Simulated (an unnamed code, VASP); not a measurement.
# SiTe2: VASP beside the unnamed code, part 2 of 2

One calculation is typed for both programs; each brings its own data sets. How far apart do they land? The cell is taken from a series of runs on this material, whose earlier steps may have relaxed, scaled, displaced or heated it; both programs get it as it stands.

VASP 6.6.1 and the unnamed code.

So far: The starting structure; the unnamed code: zone-centre phonons, PBEsol.

## Step 3: VASP: zone-centre phonons, PBEsol

Level of this step: PBEsol; plane waves and PAW (Si, Te) (VASP).

The same cell, functional, mesh and smearing now go to VASP, with its own data sets.

Lines of VASP's logs that name or quote its potential files are left out.

INCAR

```
SYSTEM = SiTe2
PREC = Accurate
ENCUT = 500
EDIFF = 1E-08
NELM = 120
ISMEAR = 1
SIGMA = 0.2
LREAL = .FALSE.
ALGO = Normal
GGA = PS
NBANDS = 14
LORBIT = 11
LWAVE = .FALSE.
LCHARG = .FALSE.
ISIF = 2
LDIPOL = .TRUE.
IDIPOL = 3
DIPOL = 0.5 0.5 0.329
LVHAR = .TRUE.
IBRION = 8
LASPH = .TRUE.
GGA_COMPAT = .FALSE.
NELMDL = -8
KPAR = 2
```

POSCAR

```
SiTe2
1.0
    3.9265861849      0.0000000000      0.0000000000
   -1.9632930925      3.2385937012      0.0000000000
    0.0000000000      0.0000000000     30.4240000000
Si Te
1 2
Direct
    0.0000000000      0.0000000000      0.3286878780
    0.3396953376      0.6793906752      0.3810064107
    0.6603046624      0.3206093248      0.2763693453
```

KPOINTS

```
Automatic mesh
0
Gamma
15 15 1
0 0 0
```

PAW data sets: Si and Te (PBE family, release 64).

Started as:

```bash
$ mpirun -np 2 vasp_std
```

Numbers of over 12 decimals in the logs are rounded to 6 here.

Log:

```text
[banner, memory and clock lines left out]
running    2 mpi-ranks, on    1 nodes
 distrk:  each k-point on    1 cores,    2 groups
 distr:  one band on    1 cores,    1 groups

 POSCAR found type information on POSCAR SiTe
 POSCAR found :  2 types and       3 ions
|                                                                             |
|               ----> ADVICE to this user running VASP <----                  |
|                                                                             |
|     You enforced a specific xc type in the INCAR file but a different       |
|     [... a line on the potential file left out ...]
|     I HOPE YOU KNOW WHAT YOU ARE DOING!                                     |
|                                                                             |

 LDA part: xc-table for (Slater+PW92), standard interpolation
 POSCAR, INCAR and KPOINTS ok, starting setup
 FFT: planning ... GRIDC
 FFT: planning ... GRID_SOFT
 FFT: planning ... GRID
 WAVECAR not read
 entering main loop
       N       E                     dE             d eps       ncg     rms          rms(c)
DAV:   1     0.103505968456E+03    0.10351E+03   -0.42101E+03  1792   0.725E+02
DAV:   2    -0.244551936465E+01   -0.10595E+03   -0.99478E+02  3102   0.123E+02
DAV:   3    -0.124145729057E+02   -0.99691E+01   -0.97745E+01  2418   0.476E+01
DAV:   4    -0.127078098069E+02   -0.29324E+00   -0.29221E+00  2394   0.102E+01
DAV:   5    -0.127197970399E+02   -0.11987E-01   -0.11986E-01  2960   0.220E+00
DAV:   6    -0.127199318913E+02   -0.13485E-03   -0.13485E-03  2608   0.204E-01
DAV:   7    -0.127199372317E+02   -0.53405E-05   -0.53406E-05  2934   0.356E-02
DAV:   8    -0.127199373312E+02   -0.99441E-07   -0.99641E-07  2660   0.384E-03    0.884E+00
DAV:   9    -0.126471761713E+02    0.72761E-01   -0.49480E-02  2422   0.144E+00    0.490E+00
DAV:  10    -0.126178984617E+02    0.29278E-01   -0.59556E-02  2434   0.138E+00    0.387E-01
DAV:  11    -0.126177824808E+02    0.11598E-03   -0.61518E-03  2344   0.483E-01    0.297E-01
DAV:  12    -0.126176953400E+02    0.87141E-04   -0.60796E-04  2862   0.148E-01    0.146E-01
DAV:  13    -0.126174855625E+02    0.20978E-03   -0.46757E-04  2374   0.122E-01    0.125E-01
DAV:  14    -0.126175574173E+02   -0.71855E-04   -0.52715E-05  2224   0.443E-02    0.384E-02
[...]
DAV:  23    -0.126178248203E+02   -0.23545E-05   -0.58724E-08  2290   0.649E-04    0.310E-04
DAV:  24    -0.126178263070E+02   -0.14867E-05   -0.15772E-08  2202   0.385E-04    0.377E-04
DAV:  25    -0.126178267414E+02   -0.43438E-06   -0.10653E-09  1922   0.144E-04    0.272E-04
DAV:  26    -0.126178271851E+02   -0.44369E-06   -0.41365E-09  1776   0.195E-04    0.116E-04
DAV:  27    -0.126178272958E+02   -0.11074E-06    0.18850E-10  1790   0.769E-05    0.337E-05
DAV:  28    -0.126178273341E+02   -0.38287E-07    0.53022E-10  1598   0.420E-05    0.236E-05
DAV:  29    -0.126178273462E+02   -0.12105E-07    0.74589E-10  1736   0.244E-05    0.947E-06
DAV:  30    -0.126178273481E+02   -0.19144E-08    0.79302E-10  1616   0.111E-05
   1 F= -.12617827E+02 E0= -.12617500E+02  d E =-.983065E-03
 Linear response reoptimize wavefunctions to high precision
DAV:   1    -0.126178273487E+02   -0.60504E-09    0.78770E-10  1622   0.599E-06
DAV:   2    -0.126178273488E+02   -0.27285E-10    0.79524E-10  1820   0.304E-06
 Linear response DOF=           6
 Linear response progress:
  Degree of freedom:   1/  6
       N       E                     dE             d eps       ncg     rms          rms(c)
RMM:   1    -0.194740608944E-01   -0.19474E-01    0.13987E-02  4397   0.851E-01
RMM:   2    -0.166307031594E-01    0.28434E-02   -0.15180E-03  2895   0.218E-01    0.974E-02
RMM:   3    -0.166550747508E-01   -0.24372E-04   -0.64529E-05  2906   0.515E-02    0.559E-02
RMM:   4    -0.167042210378E-01   -0.49146E-04   -0.17815E-05  2924   0.240E-02    0.479E-03
RMM:   5    -0.166973394602E-01    0.68816E-05   -0.93184E-07  3158   0.597E-03    0.208E-03
RMM:   6    -0.166896927950E-01    0.76467E-05   -0.17577E-07  3114   0.211E-03    0.675E-04
RMM:   7    -0.166907889503E-01   -0.10962E-05   -0.17361E-08  3099   0.775E-04    0.262E-04
RMM:   8    -0.166913586707E-01   -0.56972E-06   -0.28035E-09  3173   0.237E-04    0.424E-05
RMM:   9    -0.166914512505E-01   -0.92580E-07    0.15581E-09  3042   0.125E-04    0.300E-05
RMM:  10    -0.166914526485E-01   -0.13981E-08    0.19179E-09  3304   0.401E-05    0.351E-06
 first order change of Fermi-energy   0.90559E-04
 force on displaced ion       1 direction 1 :  -3.972   0.000   0.000
 Linear response progress:
  Degree of freedom:   2/  6
       N       E                     dE             d eps       ncg     rms          rms(c)
RMM:   1    -0.187996381689E-01   -0.18800E-01    0.12929E-02  4428   0.835E-01
RMM:   2    -0.164052649901E-01    0.23944E-02   -0.14335E-03  2871   0.214E-01    0.934E-02
RMM:   3    -0.164235779444E-01   -0.18313E-04   -0.81274E-05  2987   0.535E-02    0.528E-02
RMM:   4    -0.164706909052E-01   -0.47113E-04   -0.27905E-05  3051   0.261E-02    0.119E-02
RMM:   5    -0.164697021215E-01    0.98878E-06   -0.48259E-06  3045   0.953E-03    0.323E-03
RMM:   6    -0.164590980859E-01    0.10604E-04   -0.55019E-07  3150   0.379E-03    0.989E-04
RMM:   7    -0.164577662235E-01    0.13319E-05   -0.33197E-08  3215   0.107E-03    0.510E-04
[...]
RMM:   7    -0.269473599835E-01   -0.50687E-04   -0.56423E-06  3315   0.109E-02    0.687E-03
RMM:   8    -0.269468065692E-01    0.55341E-06   -0.30906E-07  3219   0.275E-03    0.248E-03
RMM:   9    -0.269602070252E-01   -0.13400E-04   -0.83757E-07  3243   0.334E-03    0.127E-03
[... 3 lines left out ...]
RMM:  13    -0.269698877631E-01    0.74119E-07   -0.66450E-08  3359   0.440E-04    0.482E-05
RMM:  14    -0.269698546882E-01    0.33075E-07   -0.94043E-08  3528   0.290E-04    0.407E-05
RMM:  15    -0.269694989814E-01    0.35571E-06   -0.34221E-08  3531   0.218E-04    0.353E-05
RMM:  16    -0.269688652038E-01    0.63378E-06   -0.33649E-08  3549   0.155E-04    0.104E-05
RMM:  17    -0.269686862719E-01    0.17893E-06   -0.25918E-08  3514   0.525E-05    0.136E-05
RMM:  18    -0.269685041993E-01    0.18207E-06    0.23799E-09  3428   0.292E-05    0.200E-06
RMM:  19    -0.269684808427E-01    0.23357E-07    0.60099E-09  3091   0.124E-05    0.162E-06
RMM:  20    -0.269684683040E-01    0.12539E-07    0.17100E-09  2922   0.101E-05    0.177E-06
RMM:  21    -0.269684686107E-01   -0.30665E-09    0.40848E-09  2443   0.786E-06    0.409E-07
 first order change of Fermi-energy   0.24887E-01
 force on displaced ion       1 direction 3 :  -0.000   0.790  -4.989
 Linear response progress:
  Degree of freedom:   4/  6
       N       E                     dE             d eps       ncg     rms          rms(c)
RMM:   1    -0.422664676936E-01   -0.42266E-01    0.38772E-02  7639   0.106E+00
RMM:   2    -0.417844457523E-01    0.48202E-03   -0.22105E-03  5152   0.288E-01    0.734E-02
RMM:   3    -0.418477239458E-01   -0.63278E-04   -0.14034E-04  5097   0.716E-02    0.524E-02
RMM:   4    -0.419233209608E-01   -0.75597E-04   -0.17831E-05  5343   0.294E-02    0.145E-02
RMM:   5    -0.419476191818E-01   -0.24298E-04   -0.51909E-07  5526   0.929E-03    0.381E-03
RMM:   6    -0.419420557421E-01    0.55634E-05   -0.94623E-07  5538   0.274E-03    0.533E-04
RMM:   7    -0.419412177222E-01    0.83802E-06   -0.67090E-08  5821   0.807E-04    0.265E-04
RMM:   8    -0.419417288684E-01   -0.51115E-06    0.91997E-08  5667   0.314E-04    0.981E-05
RMM:   9    -0.419419942283E-01   -0.26536E-06    0.55090E-08  5783   0.138E-04    0.297E-05
RMM:  10    -0.419419655237E-01    0.28705E-07    0.71027E-09  5719   0.653E-05    0.737E-06
RMM:  11    -0.419419866052E-01   -0.21082E-07    0.68579E-10  5855   0.315E-05    0.487E-06
RMM:  12    -0.419420031439E-01   -0.16539E-07    0.33814E-09  5857   0.182E-05    0.961E-07
RMM:  13    -0.419420062061E-01   -0.30622E-08    0.27112E-09  5346   0.132E-05    0.385E-07
 first order change of Fermi-energy   0.10845E-04
 force on displaced ion       2 direction 1 :  -2.587   0.002   0.002
 Linear response progress:
  Degree of freedom:   5/  6
       N       E                     dE             d eps       ncg     rms          rms(c)
RMM:   1    -0.412730628723E-01   -0.41273E-01    0.35884E-02  4327   0.104E+00
RMM:   2    -0.409104011329E-01    0.36266E-03   -0.20606E-03  2919   0.280E-01    0.717E-02
RMM:   3    -0.409770208337E-01   -0.66620E-04   -0.13806E-04  2918   0.701E-02    0.507E-02
RMM:   4    -0.410528378569E-01   -0.75817E-04   -0.22451E-05  3038   0.286E-02    0.162E-02
RMM:   5    -0.410866869088E-01   -0.33849E-04   -0.40336E-06  3100   0.108E-02    0.436E-03
RMM:   6    -0.410829767427E-01    0.37102E-05   -0.63587E-07  3086   0.383E-03    0.236E-03
RMM:   7    -0.410798228006E-01    0.31539E-05   -0.94558E-08  3160   0.155E-03    0.340E-04
RMM:   8    -0.410798369602E-01   -0.14160E-07   -0.92407E-09  3279   0.453E-04    0.189E-04
RMM:   9    -0.410801142085E-01   -0.27725E-06   -0.21365E-09  3196   0.204E-04    0.354E-05
RMM:  10    -0.410801409011E-01   -0.26693E-07    0.28963E-09  3293   0.784E-05    0.176E-05
RMM:  11    -0.410801301300E-01    0.10771E-07    0.17688E-08  3269   0.623E-05    0.999E-06
RMM:  12    -0.410801676510E-01   -0.37521E-07    0.10298E-08  3482   0.425E-05    0.596E-06
RMM:  13    -0.410801630942E-01    0.45568E-08    0.13919E-08  3413   0.459E-05    0.370E-06
 first order change of Fermi-energy   0.19817E+00
 force on displaced ion       2 direction 2 :   0.000  -2.112   0.048
 Linear response progress:
  Degree of freedom:   6/  6
       N       E                     dE             d eps       ncg     rms          rms(c)
RMM:   1    -0.855169382793E-01   -0.85517E-01    0.99072E-02  5158   0.138E+00
RMM:   2    -0.754299303758E-01    0.10087E-01   -0.62395E-03  3188   0.497E-01    0.191E-01
RMM:   3    -0.727315738403E-01    0.26984E-02   -0.65348E-03  3548   0.258E-01    0.143E-01
[... 14 lines left out ...]
RMM:  18    -0.717713337149E-01    0.17629E-06   -0.18492E-07  3470   0.407E-05    0.101E-05
RMM:  19    -0.717712060700E-01    0.12764E-06   -0.43159E-08  3381   0.272E-05    0.457E-06
RMM:  20    -0.717711993849E-01    0.66851E-08   -0.45841E-08  3264   0.148E-05    0.331E-06
 first order change of Fermi-energy   0.98839E+00
 force on displaced ion       2 direction 3 :  -0.000   0.059  -9.879
 Linear response finished
```

OUTCAR, selected parts (step 3):

```text
ion  position               nearest neighbor table
   1  0.000  0.000  0.329-   3 2.72   2 2.72   3 2.73   2 2.73   3 2.73   2 2.73
   2  0.340  0.679  0.381-   1 2.72   1 2.73   1 2.73
   3  0.660  0.321  0.276-   1 2.72   1 2.73   1 2.73

  LATTYP: Found a base centered orthorhombic cell.
 ALAT       =     3.9265861849
 B/A-ratio  =     1.6495721977
 C/A-ratio  =     7.7482063470

 Subroutine GETGRP returns: Found  4 space group operations
 (whereof  2 operations were pure point group operations)

The static configuration has the point symmetry C_1h.
 The point group associated with its full space group is C_2h.

 Found     64 irreducible k-points:

   k-points           NKPTS =     64   k-points in BZ     NKDIM =     64   number of bands    NBANDS=     14

   dimension x,y,z NGX =    30 NGY =   28 NGZ =  224
   dimension x,y,z NGXF=    60 NGYF=   56 NGZF=  448

   ENCUT  =  500.0 eV  36.75 Ry    6.06 a.u.   7.16  6.90 55.47*2*pi/ulx,y,z

   NELECT =      16.0000    total number of electrons

 k-points in reciprocal lattice and weights: Automatic mesh
   0.00000000  0.00000000  0.00000000       0.004
   0.06666667  0.00000000  0.00000000       0.018
   0.13333333  0.00000000  0.00000000       0.018
   0.20000000 -0.00000000  0.00000000       0.018
   0.26666667  0.00000000  0.00000000       0.018
   0.33333333  0.00000000  0.00000000       0.018
   0.40000000  0.00000000  0.00000000       0.018
   0.46666667 -0.00000000  0.00000000       0.018
   0.00000000  0.06666667  0.00000000       0.009
[...]
0.00000000  0.46666667  0.00000000       0.009
   0.06666667  0.46666667  0.00000000       0.009

 dipolmoment           0.000000      0.000000     -0.000000 electrons x Angstroem

 average (electrostatic) potential at core
       1 -92.4835       2 -96.6053       3 -96.6053

  Total       -1.7393665     -1.4431150      0.0958615      0.0000000      0.0069771     -0.0000000
  in kB       -7.2030059     -5.9761791      0.3969783      0.0000000      0.0288933     -0.0000000
  external PRESSURE =      -4.2607356 kB  Pullay stress =       0.0000000 kB

  energy-cutoff  :      500.00
  volume of cell :      386.89
      direct lattice vectors                 reciprocal lattice vectors
     3.926586185  0.000000000  0.000000000     0.254674150  0.154387999  0.000000000
    -1.963293093  3.238593701  0.000000000     0.000000000  0.308775997  0.000000000
     0.000000000  0.000000000 30.424000000     0.000000000  0.000000000  0.032868788

 POSITION                                       TOTAL-FORCE (eV/Angst)
 -----------------------------------------------------------------------------------
      0.00000      0.00000     10.00000        -0.000000      0.000000     -0.000000
     -0.00000      2.20027     11.59174        -0.000000      0.002256      0.031201
      1.96329      1.03832      8.40826         0.000000     -0.002256     -0.031201
 -----------------------------------------------------------------------------------
    total drift:                                0.000000      0.000000     -0.000008

 Eigenvectors and eigenvalues of the dynamical matrix
 ----------------------------------------------------

   1 f  =    8.412439 THz    52.856912 2PiTHz  280.608756 cm-1    34.791036 meV
             X         Y         Z           dx          dy          dz
      0.000000  0.000000 10.000000     0.000000   -0.201470    0.797756
     -0.000000  2.200270 11.591739    -0.000000    0.046912   -0.399120
      1.963293  1.038323  8.408261    -0.000000    0.046912   -0.399120

   2 f  =    6.194518 THz    38.921305 2PiTHz  206.626881 cm-1    25.618457 meV
             X         Y         Z           dx          dy          dz
      0.000000  0.000000 10.000000    -0.949151    0.000000    0.000000
     -0.000000  2.200270 11.591739     0.222613   -0.000000   -0.000000
      1.963293  1.038323  8.408261     0.222613   -0.000000   -0.000000

   3 f  =    5.989030 THz    37.630185 2PiTHz  199.772537 cm-1    24.768627 meV
             X         Y         Z           dx          dy          dz
      0.000000  0.000000 10.000000     0.000000    0.926087    0.142010
     -0.000000  2.200270 11.591739    -0.000000   -0.217530   -0.117382
      1.963293  1.038323  8.408261    -0.000000   -0.217530   -0.117382

   4 f  =    4.335013 THz    27.237693 2PiTHz  144.600485 cm-1    17.928167 meV
             X         Y         Z           dx          dy          dz
      0.000000  0.000000 10.000000     0.000000   -0.000000    0.000000
     -0.000000  2.200270 11.591739     0.000000   -0.026129   -0.706624
      1.963293  1.038323  8.408261    -0.000000    0.026129    0.706624

   5 f  =    2.471475 THz    15.528733 2PiTHz   82.439521 cm-1    10.221193 meV
             X         Y         Z           dx          dy          dz
      0.000000  0.000000 10.000000     0.000000   -0.000000   -0.000000
     -0.000000  2.200270 11.591739    -0.707107    0.000000   -0.000000
      1.963293  1.038323  8.408261     0.707107   -0.000000    0.000000

   6 f  =    2.089568 THz    13.129141 2PiTHz   69.700476 cm-1     8.641754 meV
             X         Y         Z           dx          dy          dz
      0.000000  0.000000 10.000000    -0.000000   -0.000000    0.000000
     -0.000000  2.200270 11.591739    -0.000000   -0.706624    0.026129
      1.963293  1.038323  8.408261     0.000000    0.706624   -0.026129

   7 f/i=    0.000286 THz     0.001800 2PiTHz    0.009554 cm-1     0.001185 meV
             X         Y         Z           dx          dy          dz
      0.000000  0.000000 10.000000     0.314822    0.000000   -0.000000
     -0.000000  2.200270 11.591739     0.671151    0.000000   -0.000000
      1.963293  1.038323  8.408261     0.671151    0.000000   -0.000000

   8 f/i=    0.001205 THz     0.007569 2PiTHz    0.040183 cm-1     0.004982 meV
             X         Y         Z           dx          dy          dz
      0.000000  0.000000 10.000000     0.000000   -0.315052    0.000563
     -0.000000  2.200270 11.591739     0.000000   -0.671096    0.001199
      1.963293  1.038323  8.408261     0.000000   -0.671096    0.001199

   9 f/i=    2.612717 THz    16.416187 2PiTHz   87.150869 cm-1    10.805326 meV
             X         Y         Z           dx          dy          dz
      0.000000  0.000000 10.000000    -0.000000    0.050148    0.586019
     -0.000000  2.200270 11.591739     0.000000   -0.010504    0.571772
      1.963293  1.038323  8.408261     0.000000   -0.010504    0.571772

 ELASTIC MODULI CONTR FROM IONIC RELAXATION (kBar)
 Direction    XX          YY          ZZ          XY          YZ          ZX
 --------------------------------------------------------------------------------
 XX         -49.2447     15.4696    -63.3568     -0.0000     15.1342     -0.0000
 YY          15.4696    -45.6434    -50.2941      0.0000    -19.4161      0.0000
 ZZ         -63.3568    -50.2941   -202.3353      0.0000     -5.7646      0.0000
 XY          -0.0000      0.0000      0.0000     -1.2351      0.0000     -9.8752
 YZ          15.1342    -19.4161     -5.7646      0.0000     -9.9221      0.0000
 ZX          -0.0000      0.0000      0.0000     -9.8752      0.0000    -78.9573
 --------------------------------------------------------------------------------

 vacuum level on the upper side and lower side of the slab         2.385         2.385
```

Energies printed during the response cycles are not total energies of the cell. The PAW data sets were made with PBE, which is usual practice but a small mismatch for other functionals.

## Step 4: Side by side

Known differences besides the potentials themselves: the unnamed code cuts the interaction across the vacuum, VASP repeats the sheet with a dipole correction (LDIPOL); the data sets hold 36 valence electrons in the unnamed code (on its PAW soft_1 files) and 16 in VASP; the cutoff is 420 eV in the unnamed code and 500 eV in VASP; the unnamed code makes its cores anew for this functional, VASP keeps those of its PBE data sets. Total energies have different zeros and are not compared.

Both answers:

| quantity | unnamed code | VASP | difference |
| --- | --- | --- | --- |
| frequency 1 of the sorted lists (cm⁻¹) | 0.0 | -87.2 | +87.2 |

That frequency is where the two lists differ most. Here are all the zone-centre modes by rising frequency (cm⁻¹; imaginary ones negative). Three are rigid translations and should lie at zero:

| program | modes |
| --- | --- |
| unnamed code | 0.0, 0.0, 0.0, 69.0, 81.6, 143.9, 197.2, 203.4, 306.1 |
| VASP | -87.2, 0.0, 0.0, 69.7, 82.4, 144.6, 199.8, 206.6, 280.6 |

Not compared: the zone-centre modes one by one (VASP has an acoustic mode far from zero). Where the cell holds vacuum, a pressure given here is an average over it and none of the material.

## Step 5: Results

```yaml
difference_in_frequency_1_of_the_sorted_lists_zone_centre_phonons_pbesol: 87 cm⁻¹
```

What this shows: The difference in frequency 1 of the sorted lists is 87 cm⁻¹ (zone-centre phonons, PBEsol). The data sets hold unlike numbers of valence electrons (36 in the unnamed code and 16 in VASP), so part of the differences may come from the potentials. What causes the difference of the zone-centre phonons, PBEsol pair stays open here. How closely two codes agree says nothing of how well the functional describes the real material.

## Rerun: the dipole correction in a response run

The input of VASP's phonon run in step 3 combines linear response (IBRION = 8) with the dipole correction (LDIPOL). VASP doesn't warn of that, but in this version the combination can spoil the modes that move atoms along the normal. The modes show it: a free slab can be moved in any direction at no cost, so three of them must be zero, yet only two lie within 10 cm⁻¹ of zero.

The rerun leaves the dipole correction out. Changes to INCAR:

```diff
-LDIPOL = .TRUE.
-IDIPOL = 3
-DIPOL = 0.5 0.5 0.329
-LVHAR = .TRUE.
-KPAR = 2
+KPAR = 8
```

KPAR shares the k points among the ranks. The runs side by side:

| run | LDIPOL |
| --- | --- |
| first run | on |
| rerun | off |
| finite displacements | on |

The modes in cm⁻¹, with imaginary ones negative and each column sorted, so that a row need not be the same vibration throughout:

| no. | first run | rerun | finite displacements | unnamed code, unchanged |
| --- | --- | --- | --- | --- |
| 1 | -87.2 | -0.1 | 0.0 | 0.0 |
| 2 | 0.0 | 0.0 | 0.0 | 0.0 |
| 3 | 0.0 | 0.0 | 0.0 | 0.0 |
| 4 | 69.7 | 69.7 | 69.7 | 69.0 |
| 5 | 82.4 | 82.4 | 82.4 | 81.6 |
| 6 | 144.6 | 144.6 | 144.5 | 143.9 |
| 7 | 199.8 | 200.5 | 200.5 | 197.2 |
| 8 | 206.6 | 206.6 | 206.5 | 203.4 |
| 9 | 280.6 | 308.1 | 308.3 | 306.1 |

Finite displacements (IBRION = 6) are an independent check, and do work with the dipole correction. Row by row, the rerun and that check differ by at most 0.2 cm⁻¹. The first run was on 2 MPI ranks of AMD EPYC 9R45 (Zen 5), shared host. The new runs used another build of VASP 6.6.1, on 8 MPI ranks of AMD EPYC (Zen 4) in a virtual machine, shared host.

Row by row, the first run and the rerun differ most at no. 1 (-87.2 against -0.1 cm⁻¹) and no. 9 (280.6 against 308.1 cm⁻¹). Row by row, the rerun and the unnamed code differ by at most 3.3 cm⁻¹. The new values replace the first ones. The other numbers above are still those of the first settings.

[Lines on the potential files, build, host, timing and source positions are cut from VASP's logs without a mark.]

[Logs are printed without paths, hosts, clocks, repeated set-up lines and the standing remarks that a program may print on its own settings, such as how far it seeks lower states.]

[Hosts, paths, dates, database ids (printed as entryN), source tags and the programs' standing remarks are cut or masked in the printed files.]

[VASP runs that did not converge can be left out without a line of their own.]
